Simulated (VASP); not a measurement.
MgO (Periclase), 2 atoms in the cell. It takes space group Fm-3m (No. 225, cubic). Conventional cell: a = 4.217 Å, b = 4.217 Å, c = 4.217 Å, α = 90.00°, β = 90.00°, γ = 90.00°. Mg (site symmetry m-3m) has 6 O at 2.11 Å within 2.8 Å. Within 2.8 Å of O (site symmetry m-3m) lie 6 Mg at 2.11 Å. 

```yaml
Program: VASP 6.6.1
Task: relaxation of cell and atoms
Functional: LDA
Potentials_or_basis: VASP PAW LDA potentials, release 64 (Mg_sv, O)
Cutoff: 600 eV
k_mesh: 8 × 8 × 8
Occupations: gaussian, width 0.01 eV
Spin: no spin polarisation
Dipole_correction: no
Further_INCAR_settings: ALGO = Normal; EDIFF = 1e-07; IBRION = 2; EDIFFG = -0.01; NSW = 80; ISIF = 3
```

Potentials or basis: VASP PAW LDA potentials, release 64 (Mg_sv, O).

The run is started by

```sh
$ cat potpaw_LDA.64/Mg_sv/POTCAR potpaw_LDA.64/O/POTCAR > POTCAR
$ mpirun -np 1 vasp_std > vasp.out
```

Hardware: 1 thread of Intel(R) Xeon(R) Platinum 8259CL CPU @ 2.50GHz (Skylake/Cascade Lake) (shared host).

Q: How long does it take, and how much memory?

A: Run time: 20 s on 1 thread of Intel(R) Xeon(R) Platinum 8259CL CPU @ 2.50GHz (Skylake/Cascade Lake) (shared host), peak memory 0.13 GiB. Counts: scf iterations 30, k points 29, ion steps 3.

A closer look at the VASP input:

A setting needs another look in the VASP run above. ENCUT = 600 eV leaves little margin over the default cutoff (ENMAX) of the Mg_sv potential. An incomplete basis shows most in the stress, where it acts as a false pressure (Pulay stress), and so also in a relaxed cell. The usual choice for stresses is about 1.3 times the largest ENMAX.

The run was repeated with this line in the INCAR, all else as before:

```
ENCUT = 650
```

|  | first run | second run |
| --- | --- | --- |
| relaxed volume per atom (Å³) | 9.01 | 8.99 |

Here the values hardly move, which could only be known by checking.

Both runs used VASP 6.6.1, the later one in a build with local bug fixes that don't change this comparison. The second took 16 s on one core of an Intel Xeon Platinum 8375C, on a shared host.
